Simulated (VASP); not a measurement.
A run of VASP 6.6.1 is set up as follows.

The input INCAR:

```
SYSTEM = SbW2
  PREC = Accurate
  ENCUT = 600
  EDIFF = 1E-6
  ISMEAR = -1
  SIGMA = 0.05
  LREAL = .False.
  LASPH = .True.
  NELM = 100
  ALGO = Fast
  ISIF = 3
  LWAVE = .False.
  LCHARG = .False.
  GGA = 91
  IBRION = 2
  NSW = 60
  EDIFFG = -0.02
```

The input KPOINTS:

```
regular mesh
0
Gamma
  7 7 7
  0 0 0
```

File POSCAR:

```
SbW2
1.0
    0.0000000000      3.1330100000      3.1330100000
    3.1330100000      0.0000000000      3.1330100000
    3.1330100000      3.1330100000      0.0000000000
Sb W
1 2
Direct
    0.5000000000      0.5000000000      0.5000000000
    0.2500000000      0.2500000000      0.2500000000
    0.7500000000      0.7500000000      0.7500000000
```

Potentials or basis: VASP PAW PBE potentials, release 64 (Sb, W_sv).

Launch:

```sh
$ cat potpaw_PBE.64/Sb/POTCAR potpaw_PBE.64/W_sv/POTCAR > POTCAR
$ mpirun -np 1 vasp_std > vasp.out
```

Task: Estimate the space group after relaxing (to 0.05 Å).

Result: Fm-3m (No. 225).

Task: What does it give for the relaxed cell?

Result: a = 4.440 Å, b = 4.440 Å, c = 4.440 Å, α = 60.00°, β = 60.00°, γ = 60.00°.

Task: What does it give for the relaxed volume?

Result: 20.63 Å³/atom.

Step by step:
| step | energy change (eV) | largest force (eV/Å) | pressure (GPa) | volume (Å³) |
| --- | --- | --- | --- | --- |
| 1 | 0.0000 | 0.0000 | 1.06 | 61.51 |
| 2 | 0.0045 | 0.0000 | -2.16 | 62.72 |
| 3 | -0.0013 | 0.0000 | 0.02 | 61.89 |

Caveat: the bands computed are all filled at some k points, so no gap is given; the PAW data sets were made with another functional, which shifts forces and pressure a little. Spin-orbit coupling is left out, which matters for the levels of Sb, W.

Timing: the PW91 cell relaxation behind this (3 atoms in its input) needed 46 s of wall time on one MPI rank of Intel Xeon 6975P-C (Granite Rapids). The host was shared with other jobs, which can slow a run.

Refining the calculation:

There is a warning in the output of the VASP run above:

```
Your highest band is occupied at some k-points! Unless you are
performing a calculation for an insulator or semiconductor, without
unoccupied bands, you have included TOO FEW BANDS!! Please increase
the parameter NBANDS in file INCAR to ensure that the highest band
is unoccupied at all k-points. It is always recommended to include
a few unoccupied bands to accelerate the convergence of
molecular-dynamics runs (even for insulators or semiconductors),
since the presence of unoccupied bands improves wavefunction
prediction and helps to suppress 'band-crossings'.
```

With 20 bands the highest one wasn't always empty. A run without an empty band can't tell whether further states should be occupied, and if they should, its results are off.

So the calculation was run again with this line in the INCAR, and nothing else changed:

```
NBANDS = 28
```

The warning no longer appears.

|  | first run | second run |
| --- | --- | --- |
| relaxed volume per atom (Å³) | 20.63 | 20.63 |
| relaxed length of the first cell vector (Å) | 4.440 | 4.440 |

Here the values hardly move, which could only be known by checking.

Both runs used VASP 6.6.1, the later one in a build with local bug fixes. The second took 46 s on one core of an Intel Xeon 6975P-C, on a shared host.
